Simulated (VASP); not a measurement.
# Mesh, vacuum, cutoff and functional for V(111), part 6 of 6

How far does the level below the vacuum of V(111) depend on the numerical settings, and how far on the functional?

VASP 6.6.1, plane waves and PAW; the level of theory is named at each step.

So far, highest filled level below the vacuum (eV): step 2 (the base run, PBE) 3.74; step 12 (a lower cutoff, ENCUT 280, PBE) 3.74; step 13 (another smearing width, SIGMA 0.02, PBE) 3.76; step 14 (another smearing width, SIGMA 0.4, PBE) 3.68; step 16 (another level, functional LDA, disp none) 3.91.

### Step 19. Another level, functional optB88-vdW, disp nonlocal

This step: optB88-vdW, spin-polarised from a ferromagnetic start; plane waves and PAW (V) (VASP 6.6.1).

File INCAR:

```
SYSTEM = V
PREC = Normal
ENCUT = 350
EDIFF = 1E-06
NELM = 120
ISMEAR = 1
SIGMA = 0.1
LREAL = .FALSE.
ALGO = Normal
GGA = BO
AGGAC = 0
LUSE_VDW = .TRUE.
PARAM1 = 0.1833333333
PARAM2 = 0.22
LASPH = .TRUE.
NBANDS = 44
ISPIN = 2
MAGMOM = 2 2 2 2 2 2 2 2 2 2 2
LMAXMIX = 4
LORBIT = 11
LWAVE = .FALSE.
LCHARG = .FALSE.
KPAR = 4
IDIPOL = 3
LDIPOL = .TRUE.
DIPOL = 0.5 0.5 0.5
LVHAR = .TRUE.
LVACPOTAV = .TRUE.
```

File POSCAR:

```
V
1.0
    4.2709249584      0.0000000000      0.0000000000
    2.1354624792      3.6987295116      0.0000000000
    0.0000000000      0.0000000000     26.7179890648
V
11
Direct
    0.6666666667      0.6666666667      0.3368516986
    0.0000000000      0.0000000000      0.3694813589
    0.3333333333      0.3333333333      0.4021110192
    0.6666666667      0.6666666667      0.4347406794
    0.0000000000      0.0000000000      0.4673703397
    0.3333333333      0.3333333333      0.5000000000
    0.6666666667      0.6666666667      0.5326296603
    0.0000000000      0.0000000000      0.5652593206
    0.3333333333      0.3333333333      0.5978889808
    0.6666666667      0.6666666667      0.6305186411
    0.0000000000      0.0000000000      0.6631483014
```

File KPOINTS:

```
Automatic mesh
0
Gamma
9 9 1
0 0 0
```

PAW data sets: V (PBE family, release 64).

Command:

```
$ mpirun -np 4 vasp_std
```

The log of the run:

```text
[banner, memory and clock lines left out]
running    4 mpi-ranks, on    1 nodes
[...]
|                                                                             |
|               ----> ADVICE to this user running VASP <----                  |
|                                                                             |
|     You have switched on vdW-DFT.                                           |
|     This routine was written and supplied by Jiri Klimes. We recommend      |
|     that you carefully read and cite the following publications:            |
|       J. Klimes, D.R. Bowler, A. Michelides                                 |
|          J. Phys.: Cond Matt. 22 022201 (2010)                              |
|       J. Klimes, D.R. Bowler, A. Michelides                                 |
|          Phys. Rev. B. 83, 195131 (2011)                                    |
|     and references therein.                                                 |
|                                                                             |

 [... a notice as in an earlier step ...]

 LDA part: xc-table for (Slater+PW92), standard interpolation
 POSCAR, INCAR and KPOINTS ok, starting setup
[...]
entering main loop
       N       E                     dE             d eps       ncg     rms          rms(c)
DAV:   1     0.388398488413E+03    0.38840E+03   -0.14449E+04  2112   0.834E+02
DAV:   2    -0.255706771640E+02   -0.41397E+03   -0.38477E+03  2112   0.243E+02
DAV:   3    -0.782178508046E+02   -0.52647E+02   -0.48313E+02  3392   0.104E+02
DAV:   4    -0.824294633371E+02   -0.42116E+01   -0.40353E+01  3356   0.403E+01
[...]
DAV:  56    -0.671901226587E+02    0.12218E-05   -0.23622E-06  1784   0.488E-03    0.125E-04
DAV:  57    -0.671901214479E+02    0.12108E-05   -0.16670E-06  1700   0.421E-03    0.103E-04
DAV:  58    -0.671901212277E+02    0.22015E-06   -0.16499E-06  1712   0.415E-03
 [... a notice as in an earlier step ...]

   1 F= -.67190121E+02 E0= -.67189880E+02  d E =-.724701E-03  mag=     3.9522
```

It took 7.2 min on 4 MPI ranks of AMD EPYC 7R13 (Zen 3), shared host; peak memory 2.6 GiB.

Parts of OUTCAR (step 19):

```text
  Total      -12.8618961    -12.8618961    -12.2406137     -0.0000000      0.0000000      0.0000000
  in kB      -48.8244431    -48.8244431    -46.4660219     -0.0000000      0.0000000      0.0000000
  external PRESSURE =     -48.0383027 kB  Pullay stress =       0.0000000 kB

 POSITION                                       TOTAL-FORCE (eV/Angst)
 -----------------------------------------------------------------------------------
      4.27092      2.46582      9.00000        -0.000000     -0.000000      1.121005
      0.00000      0.00000      9.87180         0.000000     -0.000000      0.882583
      2.13546      1.23291     10.74360        -0.000000     -0.000000     -0.368088
      4.27092      2.46582     11.61540        -0.000000     -0.000000     -0.394943
      0.00000      0.00000     12.48720         0.000000     -0.000000     -0.236198
      2.13546      1.23291     13.35899         0.000000     -0.000000      0.000000
      4.27092      2.46582     14.23079        -0.000000      0.000000      0.236198
      0.00000      0.00000     15.10259         0.000000      0.000000      0.394943
      2.13546      1.23291     15.97439        -0.000000      0.000000      0.368088
      4.27092      2.46582     16.84619        -0.000000     -0.000000     -0.882583
      0.00000      0.00000     17.71799         0.000000      0.000000     -1.121005
 -----------------------------------------------------------------------------------
    total drift:                               -0.000016     -0.000009     -0.000075

  FREE ENERGIE OF THE ION-ELECTRON SYSTEM (eV)
  ---------------------------------------------------
  free  energy   TOTEN  =       -67.1901212277 eV

  energy  without entropy=      -67.1893965264  energy(sigma->0) =      -67.18987966

 magnetization (x)
# of ion       s       p       d       tot
------------------------------------------
    1        0.040   0.043   1.978   2.061
    2        0.007   0.047   0.058   0.112
    3       -0.019  -0.039  -0.519  -0.577
    4        0.003   0.012   0.187   0.203
    5        0.004   0.007   0.029   0.040
    6       -0.003  -0.007  -0.067  -0.077
    7        0.004   0.007   0.029   0.040
    8        0.003   0.012   0.187   0.203
    9       -0.019  -0.039  -0.519  -0.577
   10        0.007   0.047   0.058   0.112
   11        0.040   0.043   1.978   2.061
--------------------------------------------------
tot          0.068   0.133   3.400   3.601

[... 2 parts as in an earlier step ...]

[... 1 further part left out ...]
[key lines of the parts left out:]
E-fermi :  -0.3145
```

Against the base run its depth below the vacuum changes by +0.25 eV.

### Step 20. Another level, functional r2SCAN, disp none

This step: r2SCAN, spin-polarised from a ferromagnetic start; plane waves and PAW (V) (VASP 6.6.1).

Edit INCAR of step 19 so:

```diff
@@ -9,7 +9,3 @@
 ALGO = Normal
-GGA = BO
-AGGAC = 0
-LUSE_VDW = .TRUE.
-PARAM1 = 0.1833333333
-PARAM2 = 0.22
+METAGGA = R2SCAN
 LASPH = .TRUE.
```

POSCAR is that of step 19.

KPOINTS is that of step 19.

Command:

```
$ mpirun -np 4 vasp_std
```

The log of the run:

```text
[banner, memory and clock lines left out]
running    4 mpi-ranks, on    1 nodes
[...]
[... a notice as in an earlier step ...]

 LDA part: xc-table for (None), standard interpolation
 POSCAR, INCAR and KPOINTS ok, starting setup
[...]
entering main loop
       N       E                     dE             d eps       ncg     rms          rms(c)
DAV:   1     0.319922365740E+03    0.31992E+03   -0.14584E+04  2112   0.846E+02
DAV:   2    -0.109422222971E+03   -0.42934E+03   -0.39853E+03  2112   0.250E+02
DAV:   3    -0.166158747160E+03   -0.56737E+02   -0.51942E+02  3360   0.110E+02
DAV:   4    -0.170637834140E+03   -0.44791E+01   -0.42845E+01  3276   0.433E+01
[...]
DAV:   8    -0.152921655451E+03   -0.21133E+02   -0.20374E+02  4004   0.962E+01    0.356E+01
DAV:   9    -0.144127144391E+03    0.87945E+01   -0.11741E+02  3752   0.913E+01    0.148E+01
DAV:  10    -0.144209842305E+03   -0.82698E-01   -0.20187E+01  3592   0.347E+01    0.135E+01
[... 100 further cycles ...]
DAV: 111    -0.146734771111E+03   -0.35377E+01   -0.79673E+00  2884   0.997E+00    0.206E+00
DAV: 112    -0.146291811303E+03    0.44296E+00   -0.36903E+00  2600   0.832E+00    0.156E+00
DAV: 113    -0.146109979247E+03    0.18183E+00   -0.28864E-01  2788   0.215E+00    0.156E+00
DAV: 114    -0.145981413475E+03    0.12857E+00   -0.98950E-02  3236   0.183E+00    0.143E+00
[...]
DAV: 118    -0.145792187487E+03   -0.17261E-01   -0.19113E-02  3040   0.114E+00    0.136E+00
DAV: 119    -0.145824899969E+03   -0.32712E-01   -0.51328E-03  2564   0.510E-01    0.138E+00
DAV: 120    -0.145924582509E+03   -0.99683E-01   -0.29704E-02  2752   0.981E-01
 [... a notice as in an earlier step ...]

|                                                                             |
|           W    W    AA    RRRRR   N    N  II  N    N   GGGG   !!!           |
|           W    W   A  A   R    R  NN   N  II  NN   N  G    G  !!!           |
|           W    W  A    A  R    R  N N  N  II  N N  N  G       !!!           |
|           W WW W  AAAAAA  RRRRR   N  N N  II  N  N N  G  GGG   !            |
|           WW  WW  A    A  R   R   N   NN  II  N   NN  G    G                |
|           W    W  A    A  R    R  N    N  II  N    N   GGGG   !!!           |
|                                                                             |
|     The electronic self-consistency was not achieved in the given           |
|     number of steps (NELM). The forces and other quantities evaluated       |
|     might not be reliable so examine the results carefully. If you find     |
|     spurious results, we suggest increasing NELM, if you were close to      |
|     convergence or switching to a different ALGO or adjusting the           |
|     density mixing parameters otherwise.                                    |
|                                                                             |

   1 F= -.14592458E+03 E0= -.14592452E+03  d E =-.187682E-03  mag=     9.5396
```

Run time: 17 min. Hardware: 4 MPI ranks; peak memory 1.5 GiB.

Parts of OUTCAR (step 20):

```text
 dipolmoment           0.000000      0.000000     -0.000001 electrons x Angstroem

 spin component 1
 k-point     1 :       0.0000    0.0000    0.0000
  band No.  band energies     occupation
    ...
     27      -0.5129      1.00000
     28      -0.5129      1.00000
     29      -0.3453      1.00000
     30       0.0967      1.00000
     31       0.0967      1.00000
     32       0.5149      0.21983
     33       0.5150      0.21969
     34       1.1309     -0.00000
     35       1.1309     -0.00000
     36       1.1486     -0.00000
    ...

 k-point     2 :       0.1111   -0.0000    0.0000
  band No.  band energies     occupation
    ...
     27      -0.4305      1.00000
     28      -0.3008      1.00000
     29      -0.1768      1.00000
     30       0.0857      1.00000
     31       0.1811      1.00010
     32       0.4947      0.37272
     33       0.6210     -0.03120
     34       1.0878     -0.00000
     35       1.1157     -0.00000
     36       1.1341     -0.00000
    ...

  Total       -8.9852720     -8.9852720     -8.7065677      0.0000000      0.0000000     -0.0000000
  in kB      -34.1085714    -34.1085714    -33.0505952      0.0000000      0.0000000     -0.0000000
  external PRESSURE =     -33.7559127 kB  Pullay stress =       0.0000000 kB

 POSITION                                       TOTAL-FORCE (eV/Angst)
 -----------------------------------------------------------------------------------
      4.27092      2.46582      9.00000        -0.000000      0.000000      0.882537
      0.00000      0.00000      9.87180        -0.000000     -0.000000      1.383583
      2.13546      1.23291     10.74360        -0.000000     -0.000000      0.351943
      4.27092      2.46582     11.61540        -0.000000     -0.000000     -0.351808
      0.00000      0.00000     12.48720         0.000000     -0.000000     -0.043331
      2.13546      1.23291     13.35899        -0.000000      0.000000     -0.000000
      4.27092      2.46582     14.23079         0.000000      0.000000      0.043331
      0.00000      0.00000     15.10259         0.000000     -0.000000      0.351808
      2.13546      1.23291     15.97439         0.000000      0.000000     -0.351943
      4.27092      2.46582     16.84619        -0.000000      0.000000     -1.383583
      0.00000      0.00000     17.71799         0.000000     -0.000000     -0.882537
 -----------------------------------------------------------------------------------
    total drift:                               -0.000015     -0.000009      0.000222

  FREE ENERGIE OF THE ION-ELECTRON SYSTEM (eV)
  ---------------------------------------------------
  free  energy   TOTEN  =      -145.9245825088 eV

  energy  without entropy=     -145.9243948263  energy(sigma->0) =     -145.92451995

 vacuum level on the upper side and lower side of the slab         3.443         3.443

 magnetization (x)
# of ion       s       p       d       tot
------------------------------------------
    1        0.169   0.160   2.712   3.041
    2        0.040   0.164   0.314   0.517
    3       -0.017  -0.005  -0.499  -0.521
    4        0.005  -0.025   0.279   0.259
    5       -0.005   0.021  -0.341  -0.325
    6        0.032   0.075   1.218   1.325
    7       -0.005   0.021  -0.341  -0.325
    8        0.005  -0.025   0.279   0.259
    9       -0.017  -0.005  -0.499  -0.521
   10        0.040   0.164   0.314   0.517
   11        0.169   0.160   2.712   3.041
--------------------------------------------------
tot          0.416   0.705   6.146   7.267

[... 9 parts as in an earlier step ...]

[... 15 further parts left out ...]
[key lines of the parts left out:]
E-fermi :   0.4795
```

The electronic loop did not meet EDIFF within NELM cycles, so this run is left out of the comparison.

### Step 21. All runs together

This step: slab, study of settings, base PBE; plane waves and PAW (VASP 6.6.1).

No new run; the numbers come from the runs before.

This step gave:

```
highest filled level below the vacuum : 3.743 eV
```

Energies of other functionals are not comparable and are left out. All runs:

| change from the base run | level below the vacuum (eV) | shift (eV) | energy change (meV/atom) | core seconds |
| --- | --- | --- | --- | --- |
| base | 3.743 | 0 | 0 | 712.4 |
| mesh 3 x 3 | 3.754 | 0.011 | -6 | 232 |
| mesh 6 x 6 | 3.749 | 0.006 | -0.3 | 488 |
| mesh 12 x 12 | 3.744 | 0.002 | -0.2 | 1616 |
| vacuum 5 A | - | - | -11.3 | 244 |
| vacuum 8 A | - | - | -0.3 | 324 |
| vacuum 24 A | 3.744 | 0.001 | 0 | 1004 |
| cutoff 210 eV | 3.737 | -0.006 | -4.7 | 360 |
| cutoff 280 eV | 3.744 | 0.001 | -1.2 | 544 |
| smearing 0.02 eV | 3.756 | 0.013 | 0.1 | 772.4 |
| smearing 0.4 eV | 3.684 | -0.059 | 1 | 704.4 |
| LDA | 3.909 | 0.166 | - | 604 |
| PBEsol | 3.805 | 0.062 | - | 784.4 |
| RPBE | 3.623 | -0.12 | - | 800.4 |
| optB88-vdW | 3.995 | 0.253 | - | 1724 |

### Step 22. Summary of results

| Quantity | Value |
| --- | --- |
| highest filled level below the vacuum | 3.74 eV |

The base run puts the highest filled level 3.74 eV below the vacuum at the upper face. The meshes tried shift it by about 0.01 eV or less. The vacuum widths shift it by about 0.01 eV or less. The lower cutoffs shift it by about 0.01 eV or less. Among the smearing widths the largest shift is -0.06 eV (smearing 0.4 eV, at 0.99 times the cost). With vacuum 5 A and vacuum 8 A no flat vacuum forms, so no level is given there, and the line on vacuum widths holds for the others alone. The functionals span 0.37 eV, from RPBE to optB88-vdW. The program warns that it found no field-free region at its default tolerance, also in runs whose level could not be checked against a flat part of the potential; that adds doubt to those levels. The thickness of the slab was not varied, and the small cell can't reconstruct. Costs come from a shared host, and the base run also writes a finer density of states, so small ratios mean little. All runs hold the atoms as cut and share one family of PAW data sets, so relaxation and each functional's own lattice are left out. LASPH is on in the runs with optB88-vdW and r2SCAN and off in those with LDA, PBE, PBEsol and RPBE, so these rows differ in more than the functional.

### Going back to the run that failed

The single point in step 20 didn't reach self-consistency in the 120 steps that NELM allowed. Late in its longest cycle it stood at:

```text
DAV: 118    -0.145792187487E+03   -0.17261E-01   -0.19113E-02  3040   0.114E+00    0.136E+00
DAV: 119    -0.145824899969E+03   -0.32712E-01   -0.51328E-03  2564   0.510E-01    0.138E+00
DAV: 120    -0.145924582509E+03   -0.99683E-01   -0.29704E-02  2752   0.981E-01
```

VASP says so:

```text
 -----------------------------------------------------------------------------
|                                                                             |
|           W    W    AA    RRRRR   N    N  II  N    N   GGGG   !!!           |
|           W    W   A  A   R    R  NN   N  II  NN   N  G    G  !!!           |
|           W    W  A    A  R    R  N N  N  II  N N  N  G       !!!           |
|           W WW W  AAAAAA  RRRRR   N  N N  II  N  N N  G  GGG   !            |
|           WW  WW  A    A  R   R   N   NN  II  N   NN  G    G                |
|           W    W  A    A  R    R  N    N  II  N    N   GGGG   !!!           |
|                                                                             |
|     The electronic self-consistency was not achieved in the given           |
|     number of steps (NELM). The forces and other quantities evaluated       |
|     might not be reliable so examine the results carefully. If you find     |
|     spurious results, we suggest increasing NELM, if you were close to      |
|     convergence or switching to a different ALGO or adjusting the           |
|     density mixing parameters otherwise.                                    |
|                                                                             |
 -----------------------------------------------------------------------------
```

The new tries, beside the failed run:

| run | outcome | wall time |
| --- | --- | --- |
| first run | not converged after 120 cycles | 17 min |
| the same settings | not converged after 120 cycles | 10 min |
| more electronic steps | not converged after 400 cycles | 33 min |
| gentler mixing of the density and more electronic steps | not converged after 400 cycles | 36 min |
| direct minimisation of the orbitals in place of density mixing and more electronic steps | converged after 119 cycles | 14 min |

The first run was on 4 MPI ranks of AMD EPYC 7R13 (Zen 3), shared host. The new runs used another build of VASP 6.6.1, on 8 MPI ranks of AMD EPYC (Zen 3) in a virtual machine, shared host. The input that worked differs from the first in these lines:

```diff
-NELM = 120
+NELM = 400
-ALGO = Normal
+ALGO = All
+ISEARCH = 1
```

Started by `mpirun -np 8 vasp_std`, it ends with:

```text
CGA: 117    -0.149562068438E+03   -0.16040E-05   -0.16062E-05   528   0.354E-04   0.111E-06
 gam= 2.954 g(H,U,f)=  0.845E-05 0.234E-04 0.354E-05 ort(H,U,f) = 0.386E-05-0.499E-05 0.123E-05
 gam= 2.954 trial= 0.202  step=  0.0853 mean=  0.2015
CGA: 118    -0.149562070041E+03   -0.16036E-05   -0.15251E-05   528   0.490E-05  -0.743E-06
 gam= 0.138 g(H,U,f)=  0.314E-05 0.164E-05 0.121E-06 ort(H,U,f) =-0.316E-05 0.123E-05 0.119E-05
 gam= 0.138 trial= 0.190  step=  0.1084 mean=  0.1899
CGA: 119    -0.149562070292E+03   -0.25081E-06   -0.25989E-06   528   0.662E-05   0.819E-07
 gam= 1.352 g(H,U,f)=  0.301E-05 0.327E-05 0.342E-06 ort(H,U,f) = 0.170E-05-0.116E-05-0.462E-06
 gam= 1.352 trial= 0.182  step=  0.2313 mean=  0.1817
 final diagonalization occupied
```

Among its results: energy -149.5621 eV; no gap; moment of the cell 4.389 μB. The atoms that started with a large moment end with +2.70, +0.11, -1.61, +0.93, +0.42, -1.26, +0.42, +0.93, -1.61, +0.11 and +2.70 μB. That isn't the magnetic order that the run started from, so these results don't belong to that order. A cycle that is hard to converge can have several self-consistent states close together, and this doesn't show that it found the lowest.

[Lines on the potential files, build, host, timing and source positions are cut from VASP's logs without a mark.]

[Logs are printed without paths, hosts, clocks, repeated set-up lines and the standing remarks that a program may print on its own settings, such as how far it seeks lower states.]

[Hosts, paths, dates, database ids (printed as entryN), source tags and the programs' standing remarks are cut or masked in the printed files.]

[Runs that stopped without an error message from VASP are left out.]

[In band tables of VASP the shares of atoms and orbitals are scaled to a sum of 1 inside the atoms' spheres.]
